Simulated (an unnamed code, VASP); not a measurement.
# Cross-check of SnSeS between VASP and the unnamed code, part 2 of 3

Aim: how closely do two programs agree when they are given the same cell, functional and k mesh? The cell is taken from a series of runs on this material, whose earlier steps may have relaxed, scaled, displaced or heated it; both programs get it as it stands.

VASP 6.6.1 and the unnamed code.

So far: Set-up; the unnamed code: zone-centre phonons, PBEsol, pair 1.

## 3. VASP: zone-centre phonons, PBEsol, pair 1

Level of this step: PBEsol; plane waves and PAW (Sn_d, S, Se) (VASP).

The same cell, functional and mesh now go to VASP, with its own data sets.

Lines of VASP's logs that name or quote its potential files are left out.

Input file INCAR:

```
SYSTEM = SnSeS
PREC = Accurate
ENCUT = 500
EDIFF = 1E-08
NELM = 120
ISMEAR = 0
SIGMA = 0.01
LREAL = .FALSE.
ALGO = Normal
GGA = PS
NBANDS = 19
LORBIT = 11
LWAVE = .FALSE.
LCHARG = .FALSE.
ISIF = 2
LDIPOL = .TRUE.
IDIPOL = 3
DIPOL = 0.5 0.5 0.332
LVHAR = .TRUE.
IBRION = 8
LASPH = .TRUE.
GGA_COMPAT = .FALSE.
EFERMI = MIDGAP
NELMDL = -8
KPAR = 2
```

Input file POSCAR:

```
SnSeS
1.0
    3.7617775390      0.0000000000      0.0000000000
   -1.8808887695      3.2577949121      0.0000000000
    0.0000000000      0.0000000000     30.0000000000
Sn S Se
1 1 1
Direct
    0.0000000000      0.0000000000      0.3339230090
    0.3333333333      0.6666666667      0.3819394936
    0.6666666667      0.3333333333      0.2808041643
```

Input file KPOINTS:

```
Automatic mesh
0
Gamma
9 9 1
0 0 0
```

PAW data sets: Sn_d, S and Se (PBE family, release 64).

Command:

```
> mpirun -np 2 vasp_std
```

Numbers of over 12 decimals in the logs are rounded to 6 here.

The log of the run:

```text
[banner, memory and clock lines left out]
running    2 mpi-ranks, on    1 nodes
 distrk:  each k-point on    1 cores,    2 groups
 distr:  one band on    1 cores,    1 groups

 POSCAR found type information on POSCAR SnS Se
 POSCAR found :  3 types and       3 ions
|                                                                             |
|               ----> ADVICE to this user running VASP <----                  |
|                                                                             |
|     You enforced a specific xc type in the INCAR file but a different       |
|     [... a line on the potential file left out ...]
|     I HOPE YOU KNOW WHAT YOU ARE DOING!                                     |
|                                                                             |

 LDA part: xc-table for (Slater+PW92), standard interpolation
 POSCAR, INCAR and KPOINTS ok, starting setup
 FFT: planning ... GRIDC
 FFT: planning ... GRID_SOFT
 FFT: planning ... GRID
 WAVECAR not read
 entering main loop
       N       E                     dE             d eps       ncg     rms          rms(c)
DAV:   1     0.177824436820E+03    0.17782E+03   -0.10524E+04   552   0.101E+03
DAV:   2     0.832897957411E+01   -0.16950E+03   -0.16585E+03   615   0.218E+02
DAV:   3    -0.132965191045E+02   -0.21625E+02   -0.21565E+02   572   0.901E+01
DAV:   4    -0.139182890167E+02   -0.62177E+00   -0.62088E+00   645   0.185E+01
DAV:   5    -0.139295123513E+02   -0.11223E-01   -0.11222E-01   683   0.247E+00
DAV:   6    -0.139299680469E+02   -0.45570E-03   -0.45569E-03   658   0.385E-01
DAV:   7    -0.139299726701E+02   -0.46232E-05   -0.46231E-05   691   0.404E-02
DAV:   8    -0.139299728308E+02   -0.16073E-06   -0.16074E-06   677   0.677E-03    0.654E+00
DAV:   9    -0.135726851680E+02    0.35729E+00   -0.79369E-01   708   0.966E+00    0.450E+00
DAV:  10    -0.135451226991E+02    0.27562E-01   -0.34241E-01   572   0.426E+00    0.696E-01
DAV:  11    -0.135368080830E+02    0.83146E-02   -0.55354E-02   572   0.228E+00    0.361E-01
DAV:  12    -0.135368917403E+02   -0.83657E-04   -0.60288E-03   539   0.462E-01    0.153E-01
DAV:  13    -0.135368715507E+02    0.20190E-04   -0.62901E-04   647   0.227E-01    0.765E-02
DAV:  14    -0.135368731562E+02   -0.16054E-05   -0.74880E-05   618   0.546E-02    0.368E-02
[...]
DAV:  23    -0.135370283337E+02   -0.24380E-05   -0.43714E-08   527   0.123E-03    0.152E-04
DAV:  24    -0.135370295031E+02   -0.11694E-05   -0.16277E-08   497   0.457E-04    0.524E-04
DAV:  25    -0.135370302697E+02   -0.76662E-06   -0.72573E-09   483   0.449E-04    0.156E-04
DAV:  26    -0.135370308444E+02   -0.57466E-06   -0.57085E-09   448   0.222E-04    0.161E-04
DAV:  27    -0.135370311166E+02   -0.27221E-06   -0.21667E-09   504   0.174E-04    0.118E-04
DAV:  28    -0.135370311844E+02   -0.67861E-07    0.21967E-10   533   0.101E-04    0.488E-05
DAV:  29    -0.135370312123E+02   -0.27815E-07    0.45747E-10   459   0.464E-05    0.224E-05
DAV:  30    -0.135370312217E+02   -0.94028E-08    0.52811E-10   447   0.382E-05
   1 F= -.13537031E+02 E0= -.13537031E+02  d E =0.000000E+00
 Linear response reoptimize wavefunctions to high precision
DAV:   1    -0.135370312240E+02   -0.23861E-08    0.54282E-10   500   0.223E-05
DAV:   2    -0.135370312240E+02    0.23647E-10    0.55773E-10   345   0.937E-06
 Linear response DOF=           6
 Linear response progress:
  Degree of freedom:   1/  6
       N       E                     dE             d eps       ncg     rms          rms(c)
RMM:   1    -0.208133306448E+00   -0.20813E+00    0.86488E-01  1848   0.137E+01
RMM:   2    -0.213499363240E+00   -0.53661E-02   -0.14611E-02  2818   0.933E-01    0.853E-02
RMM:   3    -0.213424906436E+00    0.74457E-04   -0.13279E-03  3058   0.247E-01    0.473E-02
RMM:   4    -0.213173471626E+00    0.25143E-03   -0.13290E-04  3122   0.827E-02    0.197E-02
RMM:   5    -0.213085258100E+00    0.88214E-04   -0.23212E-05  3145   0.323E-02    0.561E-03
RMM:   6    -0.213090707229E+00   -0.54491E-05   -0.31171E-06  3398   0.123E-02    0.226E-03
RMM:   7    -0.213098703360E+00   -0.79961E-05    0.29438E-07  3394   0.487E-03    0.389E-04
[...]
RMM:   3    -0.233848372197E+00    0.23260E-01   -0.26423E-02   931   0.671E-01    0.240E-01
RMM:   4    -0.230724595069E+00    0.31238E-02   -0.23714E-03   939   0.253E-01    0.105E-01
RMM:   5    -0.229635670416E+00    0.10889E-02   -0.16178E-03   952   0.175E-01    0.652E-02
RMM:   6    -0.229585054066E+00    0.50616E-04   -0.15184E-04   967   0.574E-02    0.299E-02
RMM:   7    -0.229487688611E+00    0.97365E-04   -0.13364E-04   932   0.501E-02    0.603E-03
RMM:   8    -0.229518659473E+00   -0.30971E-04   -0.15832E-05   978   0.162E-02    0.558E-03
RMM:   9    -0.229570501725E+00   -0.51842E-04   -0.82878E-06   918   0.973E-03    0.267E-03
RMM:  10    -0.229591371115E+00   -0.20869E-04   -0.72105E-06   884   0.612E-03    0.885E-04
RMM:  11    -0.229602283498E+00   -0.10912E-04   -0.52689E-06   945   0.392E-03    0.582E-04
RMM:  12    -0.229606833600E+00   -0.45501E-05   -0.26052E-06   868   0.291E-03    0.232E-04
RMM:  13    -0.229605745203E+00    0.10884E-05   -0.39500E-07   931   0.109E-03    0.178E-04
RMM:  14    -0.229604948359E+00    0.79684E-06   -0.58560E-07   951   0.805E-04    0.844E-05
[...]
RMM:  13    -0.101652436440E+00   -0.19960E-10   -0.31200E-08  3134   0.653E-06    0.539E-07
 first order change of Fermi-energy  -0.11874E+00
 force on displaced ion       2 direction 1 :  -3.142  -0.001   0.000
 Linear response progress:
  Degree of freedom:   4/  6
       N       E                     dE             d eps       ncg     rms          rms(c)
RMM:   1    -0.158932165465E+00   -0.15893E+00   -0.10261E-01  1042   0.217E+00
RMM:   2    -0.132022941964E+00    0.26909E-01   -0.10794E-02   914   0.584E-01    0.217E-01
RMM:   3    -0.130467047468E+00    0.15559E-02   -0.29875E-03   841   0.232E-01    0.105E-01
[... 11 lines left out ...]
RMM:  15    -0.130719887188E+00    0.77143E-06    0.15505E-06   978   0.182E-04    0.222E-05
RMM:  16    -0.130718879672E+00    0.10075E-05    0.31383E-07   888   0.103E-04    0.179E-05
RMM:  17    -0.130718528346E+00    0.35133E-06    0.36896E-08   896   0.564E-05    0.833E-06
RMM:  18    -0.130718381740E+00    0.14661E-06   -0.47313E-09   925   0.321E-05    0.422E-06
RMM:  19    -0.130718404831E+00   -0.23091E-07   -0.82891E-09   967   0.122E-05    0.136E-06
RMM:  20    -0.130718436414E+00   -0.31583E-07   -0.67104E-09   854   0.107E-05    0.896E-07
RMM:  21    -0.130718492842E+00   -0.56427E-07   -0.11829E-08   876   0.602E-06    0.767E-07
RMM:  22    -0.130718521737E+00   -0.28896E-07   -0.52829E-09   759   0.391E-06    0.413E-07
RMM:  23    -0.130718599225E+00   -0.77487E-07    0.28587E-09   839   0.467E-06    0.399E-07
RMM:  24    -0.130718605262E+00   -0.60371E-08    0.47748E-09   597   0.290E-06    0.148E-07
 first order change of Fermi-energy  -0.83385E+00
 force on displaced ion       2 direction 3 :   0.000  -0.000 -10.506
 Linear response progress:
  Degree of freedom:   5/  6
       N       E                     dE             d eps       ncg     rms          rms(c)
RMM:   1    -0.780773221557E-01   -0.78077E-01    0.56595E-02  3601   0.141E+00
RMM:   2    -0.781198741424E-01   -0.42552E-04   -0.21645E-03  2664   0.275E-01    0.879E-02
RMM:   3    -0.783380733228E-01   -0.21820E-03   -0.28043E-04  2961   0.869E-02    0.455E-02
RMM:   4    -0.786050680446E-01   -0.26699E-03   -0.73734E-05  3068   0.488E-02    0.760E-03
RMM:   5    -0.786245712416E-01   -0.19503E-04   -0.58433E-06  3262   0.134E-02    0.364E-03
RMM:   6    -0.786148384211E-01    0.97328E-05    0.21184E-07  3184   0.397E-03    0.104E-03
RMM:   7    -0.786192312535E-01   -0.43928E-05    0.32477E-07  3193   0.136E-03    0.365E-04
RMM:   8    -0.786198479991E-01   -0.61675E-06    0.58228E-08  3330   0.478E-04    0.640E-05
RMM:   9    -0.786198567092E-01   -0.87101E-08    0.14351E-07  3358   0.180E-04    0.159E-05
RMM:  10    -0.786197875180E-01    0.69191E-07    0.97440E-08  3443   0.595E-05    0.692E-06
RMM:  11    -0.786197980125E-01   -0.10495E-07   -0.27655E-08  3355   0.214E-05    0.462E-06
RMM:  12    -0.786198174681E-01   -0.19456E-07   -0.17037E-08  3290   0.106E-05    0.146E-06
RMM:  13    -0.786198181037E-01   -0.63558E-09    0.84627E-09  3042   0.411E-06    0.752E-07
 first order change of Fermi-energy  -0.48130E+00
 force on displaced ion       3 direction 1 :  -3.393  -0.000   0.000
 Linear response progress:
  Degree of freedom:   6/  6
       N       E                     dE             d eps       ncg     rms          rms(c)
RMM:   1    -0.130891718283E+00   -0.13089E+00   -0.16065E-02  1046   0.183E+00
RMM:   2    -0.109803577802E+00    0.21088E-01   -0.10280E-02   923   0.540E-01    0.154E-01
RMM:   3    -0.108198680982E+00    0.16049E-02   -0.24942E-03   823   0.214E-01    0.822E-02
RMM:   4    -0.108016800571E+00    0.18188E-03   -0.27898E-04   887   0.911E-02    0.386E-02
RMM:   5    -0.108066706227E+00   -0.49906E-04   -0.69356E-05   944   0.391E-02    0.261E-02
RMM:   6    -0.108230975480E+00   -0.16427E-03   -0.28941E-05   930   0.251E-02    0.460E-03
RMM:   7    -0.108283314097E+00   -0.52339E-04   -0.36951E-06   963   0.791E-03    0.323E-03
RMM:   8    -0.108375685879E+00   -0.92372E-04   -0.24422E-06   902   0.589E-03    0.177E-03
RMM:   9    -0.108381487497E+00   -0.58016E-05   -0.57008E-07   891   0.225E-03    0.780E-04
RMM:  10    -0.108418013806E+00   -0.36526E-04   -0.18088E-06   854   0.320E-03    0.364E-04
RMM:  11    -0.108421465088E+00   -0.34513E-05    0.61264E-07   901   0.102E-03    0.240E-04
RMM:  12    -0.108426927704E+00   -0.54626E-05   -0.51767E-07   851   0.136E-03    0.156E-04
RMM:  13    -0.108426302105E+00    0.62560E-06   -0.20685E-06   899   0.609E-04    0.877E-05
RMM:  14    -0.108425560457E+00    0.74165E-06    0.13632E-08   951   0.433E-04    0.678E-05
[...]
RMM:  18    -0.108422745746E+00    0.21854E-06    0.41414E-08   941   0.404E-05    0.565E-06
RMM:  19    -0.108422717060E+00    0.28686E-07   -0.36672E-08   930   0.176E-05    0.196E-06
RMM:  20    -0.108422744540E+00   -0.27480E-07   -0.22653E-10   920   0.126E-05    0.147E-06
RMM:  21    -0.108422810526E+00   -0.65986E-07    0.15778E-09   890   0.738E-06    0.765E-07
RMM:  22    -0.108422878523E+00   -0.67997E-07    0.70810E-09   864   0.471E-06    0.688E-07
RMM:  23    -0.108422937941E+00   -0.59418E-07    0.69913E-09   839   0.398E-06    0.606E-07
RMM:  24    -0.108422953853E+00   -0.15911E-07   -0.20393E-10   702   0.262E-06    0.131E-07
RMM:  25    -0.108422964265E+00   -0.10413E-07   -0.19864E-09   626   0.240E-06    0.846E-08
 first order change of Fermi-energy  -0.16626E+01
 force on displaced ion       3 direction 3 :  -0.000   0.000 -10.687
 Linear response finished
```

Parts of OUTCAR (step 3):

```text
ion  position               nearest neighbor table
   1  0.000  0.000  0.334-   2 2.61   2 2.61   2 2.61   3 2.69   3 2.69   3 2.69
   2  0.333  0.667  0.382-   1 2.61   1 2.61   1 2.61
   3  0.667  0.333  0.281-   1 2.69   1 2.69   1 2.69

  LATTYP: Found a hexagonal cell.
 ALAT       =     3.7617775390
 C/A-ratio  =     7.9749532472

 Subroutine GETGRP returns: Found  6 space group operations
 (whereof  6 operations were pure point group operations)

The static configuration has the point symmetry C_3v.

 Found     12 irreducible k-points:

   k-points           NKPTS =     12   k-points in BZ     NKDIM =     12   number of bands    NBANDS=     19

   dimension x,y,z NGX =    28 NGY =   28 NGZ =  224
   dimension x,y,z NGXF=    56 NGYF=   56 NGZF=  448

   ENCUT  =  500.0 eV  36.75 Ry    6.06 a.u.   6.86  6.86 54.70*2*pi/ulx,y,z

   NELECT =      26.0000    total number of electrons

 k-points in reciprocal lattice and weights: Automatic mesh
   0.00000000  0.00000000  0.00000000       0.012
   0.11111111 -0.00000000  0.00000000       0.074
   0.22222222 -0.00000000  0.00000000       0.074
   0.33333333 -0.00000000  0.00000000       0.074
   0.44444444 -0.00000000  0.00000000       0.074
   0.11111111  0.11111111  0.00000000       0.074
   0.22222222  0.11111111  0.00000000       0.148
   0.33333333  0.11111111  0.00000000       0.148
   0.44444444  0.11111111  0.00000000       0.074
   0.22222222  0.22222222  0.00000000       0.074
   0.33333333  0.22222222  0.00000000       0.148
   0.33333333  0.33333333  0.00000000       0.025

 dipolmoment           0.000000      0.000000      0.019586 electrons x Angstroem

 average (electrostatic) potential at core
       1-110.5663       2 -94.8592       3 -61.2526

  Total       -0.6124389     -0.6124389      0.0207545      0.0000000      0.0000000     -0.0000000
  in kB       -2.6689181     -2.6689181      0.0904450      0.0000000      0.0000000     -0.0000000
  external PRESSURE =      -1.7491304 kB  Pullay stress =       0.0000000 kB

  energy-cutoff  :      500.00
  volume of cell :      367.65
      direct lattice vectors                 reciprocal lattice vectors
     3.761777539  0.000000000  0.000000000     0.265831775  0.153478047  0.000000000
    -1.880888770  3.257794912  0.000000000     0.000000000  0.306956094  0.000000000
     0.000000000  0.000000000 30.000000000     0.000000000  0.000000000  0.033333333

 POSITION                                       TOTAL-FORCE (eV/Angst)
 -----------------------------------------------------------------------------------
      0.00000      0.00000     10.01769        -0.000000      0.000000      0.012426
     -0.00000      2.17186     11.45818         0.000000      0.000000      0.006852
      1.88089      1.08593      8.42412         0.000000     -0.000000     -0.019278
 -----------------------------------------------------------------------------------
    total drift:                               -0.000000     -0.000000      0.000216

 Eigenvectors and eigenvalues of the dynamical matrix
 ----------------------------------------------------

   1 f  =    9.853270 THz    61.909923 2PiTHz  328.669716 cm-1    40.749833 meV
             X         Y         Z           dx          dy          dz
      0.000000  0.000000 10.017690     0.000000   -0.000000   -0.441014
     -0.000000  2.171863 11.458185     0.000000   -0.000000    0.876963
      1.880889  1.085932  8.424125    -0.000000    0.000000    0.190900

   2 f  =    6.405289 THz    40.245620 2PiTHz  213.657453 cm-1    26.490136 meV
             X         Y         Z           dx          dy          dz
      0.000000  0.000000 10.017690     0.000000    0.000000    0.364212
     -0.000000  2.171863 11.458185    -0.000000   -0.000000    0.369272
      1.880889  1.085932  8.424125    -0.000000   -0.000000   -0.854978

   3 f  =    5.465707 THz    34.342051 2PiTHz  182.316369 cm-1    22.604339 meV
             X         Y         Z           dx          dy          dz
      0.000000  0.000000 10.017690     0.508798   -0.000000   -0.000000
     -0.000000  2.171863 11.458185    -0.857077    0.000001   -0.000000
      1.880889  1.085932  8.424125    -0.080888    0.000000    0.000000

   4 f  =    5.465707 THz    34.342051 2PiTHz  182.316369 cm-1    22.604339 meV
             X         Y         Z           dx          dy          dz
      0.000000  0.000000 10.017690    -0.000000   -0.508798   -0.000000
     -0.000000  2.171863 11.458185     0.000001    0.857077   -0.000000
      1.880889  1.085932  8.424125     0.000000    0.080888   -0.000000

   5 f  =    3.978526 THz    24.997818 2PiTHz  132.709352 cm-1    16.453855 meV
             X         Y         Z           dx          dy          dz
      0.000000  0.000000 10.017690    -0.471289    0.000004   -0.000000
     -0.000000  2.171863 11.458185    -0.355936    0.000003   -0.000000
      1.880889  1.085932  8.424125     0.806967   -0.000007   -0.000000

   6 f  =    3.978526 THz    24.997818 2PiTHz  132.709352 cm-1    16.453855 meV
             X         Y         Z           dx          dy          dz
      0.000000  0.000000 10.017690     0.000004    0.471289    0.000000
     -0.000000  2.171863 11.458185     0.000003    0.355936    0.000000
      1.880889  1.085932  8.424125    -0.000007   -0.806967    0.000000

   7 f/i=    0.011587 THz     0.072805 2PiTHz    0.386512 cm-1     0.047921 meV
             X         Y         Z           dx          dy          dz
      0.000000  0.000000 10.017690    -0.660261    0.288213   -0.000000
     -0.000000  2.171863 11.458185    -0.341357    0.149007   -0.000000
      1.880889  1.085932  8.424125    -0.536174    0.234047   -0.000000

   8 f/i=    0.011587 THz     0.072805 2PiTHz    0.386512 cm-1     0.047921 meV
             X         Y         Z           dx          dy          dz
      0.000000  0.000000 10.017690    -0.288213   -0.660261    0.000000
     -0.000000  2.171863 11.458185    -0.149007   -0.341357    0.000000
      1.880889  1.085932  8.424125    -0.234047   -0.536174    0.000000

   9 f/i=    1.388873 THz     8.726547 2PiTHz   46.327819 cm-1     5.743915 meV
             X         Y         Z           dx          dy          dz
      0.000000  0.000000 10.017690    -0.000000   -0.000000   -0.820278
     -0.000000  2.171863 11.458185    -0.000000   -0.000000   -0.307530
      1.880889  1.085932  8.424125    -0.000000   -0.000000   -0.482255

 ELASTIC MODULI CONTR FROM IONIC RELAXATION (kBar)
 Direction    XX          YY          ZZ          XY          YZ          ZX
 --------------------------------------------------------------------------------
 XX         -45.7921    -43.8605    -96.2049      0.0000      4.1429     -0.0000
 YY         -43.8605    -45.7921    -96.2049      0.0000     -4.1429     -0.0000
 ZZ         -96.2049    -96.2049   -210.1512      0.0000     -0.0000     -0.0000
 XY           0.0000      0.0000      0.0000     -0.9658     -0.0000      5.0168
 YZ           4.1429     -4.1429     -0.0000     -0.0000    -57.0422      0.0000
 ZX          -0.0000     -0.0000     -0.0000      5.0168      0.0000    -87.8460
 --------------------------------------------------------------------------------

 vacuum level on the upper side and lower side of the slab         2.236         1.947
```

The gap is read on the k-mesh alone, so it is an upper bound where the band edges lie off the mesh. Energies printed during the response cycles are not total energies of the cell. The PAW data sets were made with PBE, which is usual practice but a small mismatch for other functionals.

## 4. Comparison

Known differences besides the potentials themselves: fixed occupations in the unnamed code, narrow Gaussian smearing in VASP; the unnamed code cuts the interaction across the vacuum, VASP repeats the sheet with a dipole correction (LDIPOL); the data sets hold 36 valence electrons in the unnamed code (on its PAW soft_1 files) and 26 in VASP; the cutoff is 420 eV in the unnamed code and 500 eV in VASP; the unnamed code makes its cores anew for this functional, VASP keeps those of its PBE data sets. Total energies have different zeros and are not compared.

Both answers:

```tsv
quantity	unnamed code	VASP	difference
frequency 1 of the sorted lists (cm⁻¹)	0.0	-46.3	+46.3
```

That frequency is where the two lists differ most. Here are all the zone-centre modes by rising frequency (cm⁻¹; imaginary ones negative). Three are rigid translations and should lie at zero:

```tsv
program	modes
unnamed code	0.0, 0.0, 0.0, 132.6, 132.6, 183.9, 183.9, 217.7, 318.3
VASP	-46.3, -0.4, -0.4, 132.7, 132.7, 182.3, 182.3, 213.7, 328.7
```

Not compared: the zone-centre modes one by one (VASP has an acoustic mode far from zero). Where the cell holds vacuum, a pressure given here is an average over it and none of the material.

## Rerun: the dipole correction in a response run

The input of VASP's phonon run in step 3 combines linear response (IBRION = 8) with the dipole correction (LDIPOL). VASP doesn't warn of that, but in this version the combination can spoil the modes that move atoms along the normal. The modes show it: a free slab can be moved in any direction at no cost, so three of them must be zero, yet only two lie within 10 cm⁻¹ of zero.

The rerun leaves the dipole correction out. Changes to INCAR:

```diff
-LDIPOL = .TRUE.
-IDIPOL = 3
-DIPOL = 0.5 0.5 0.332
-LVHAR = .TRUE.
```

VASP rounds the bands to 24 for these ranks. The runs side by side:

| run | LDIPOL |
| --- | --- |
| first run | on |
| rerun | off |
| finite displacements | on |

The modes in cm⁻¹, with imaginary ones negative and each column sorted, so that a row need not be the same vibration throughout:

| no. | first run | rerun | finite displacements | unnamed code, unchanged |
| --- | --- | --- | --- | --- |
| 1 | -46.3 | -0.4 | -0.2 | 0.0 |
| 2 | -0.4 | -0.4 | -0.2 | 0.0 |
| 3 | -0.4 | -0.1 | -0.1 | 0.0 |
| 4 | 132.7 | 132.7 | 132.8 | 132.6 |
| 5 | 132.7 | 132.7 | 132.8 | 132.6 |
| 6 | 182.3 | 182.3 | 182.5 | 183.9 |
| 7 | 182.3 | 182.3 | 182.5 | 183.9 |
| 8 | 213.7 | 218.2 | 218.2 | 217.7 |
| 9 | 328.7 | 319.0 | 319.3 | 318.3 |

Finite displacements (IBRION = 6) are an independent check, and do work with the dipole correction. Row by row, the rerun and that check differ by at most 0.4 cm⁻¹. The first run was on 2 MPI ranks of AMD EPYC 7571, shared host. The new runs used another build of VASP 6.6.1, on 16 MPI ranks of AMD EPYC (Zen 5) in a virtual machine, shared host.

Row by row, the first run and the rerun differ most at no. 1 (-46.3 against -0.4 cm⁻¹) and no. 9 (328.7 against 319.0 cm⁻¹). Row by row, the rerun and the unnamed code differ by at most 1.7 cm⁻¹. These values supersede the first ones. Other numbers and conclusions above still rest on the first settings, and may be off too.

(Part 2 of 3 ends here.)

[Lines on the potential files, build, host, timing and source positions are cut from VASP's logs without a mark.]

[Logs are printed without paths, hosts, clocks, repeated set-up lines and the standing remarks that a program may print on its own settings, such as how far it seeks lower states.]

[Hosts, paths, dates, database ids (printed as entryN), source tags and the programs' standing remarks are cut or masked in the printed files.]

[VASP runs that did not converge can be left out without a line of their own.]
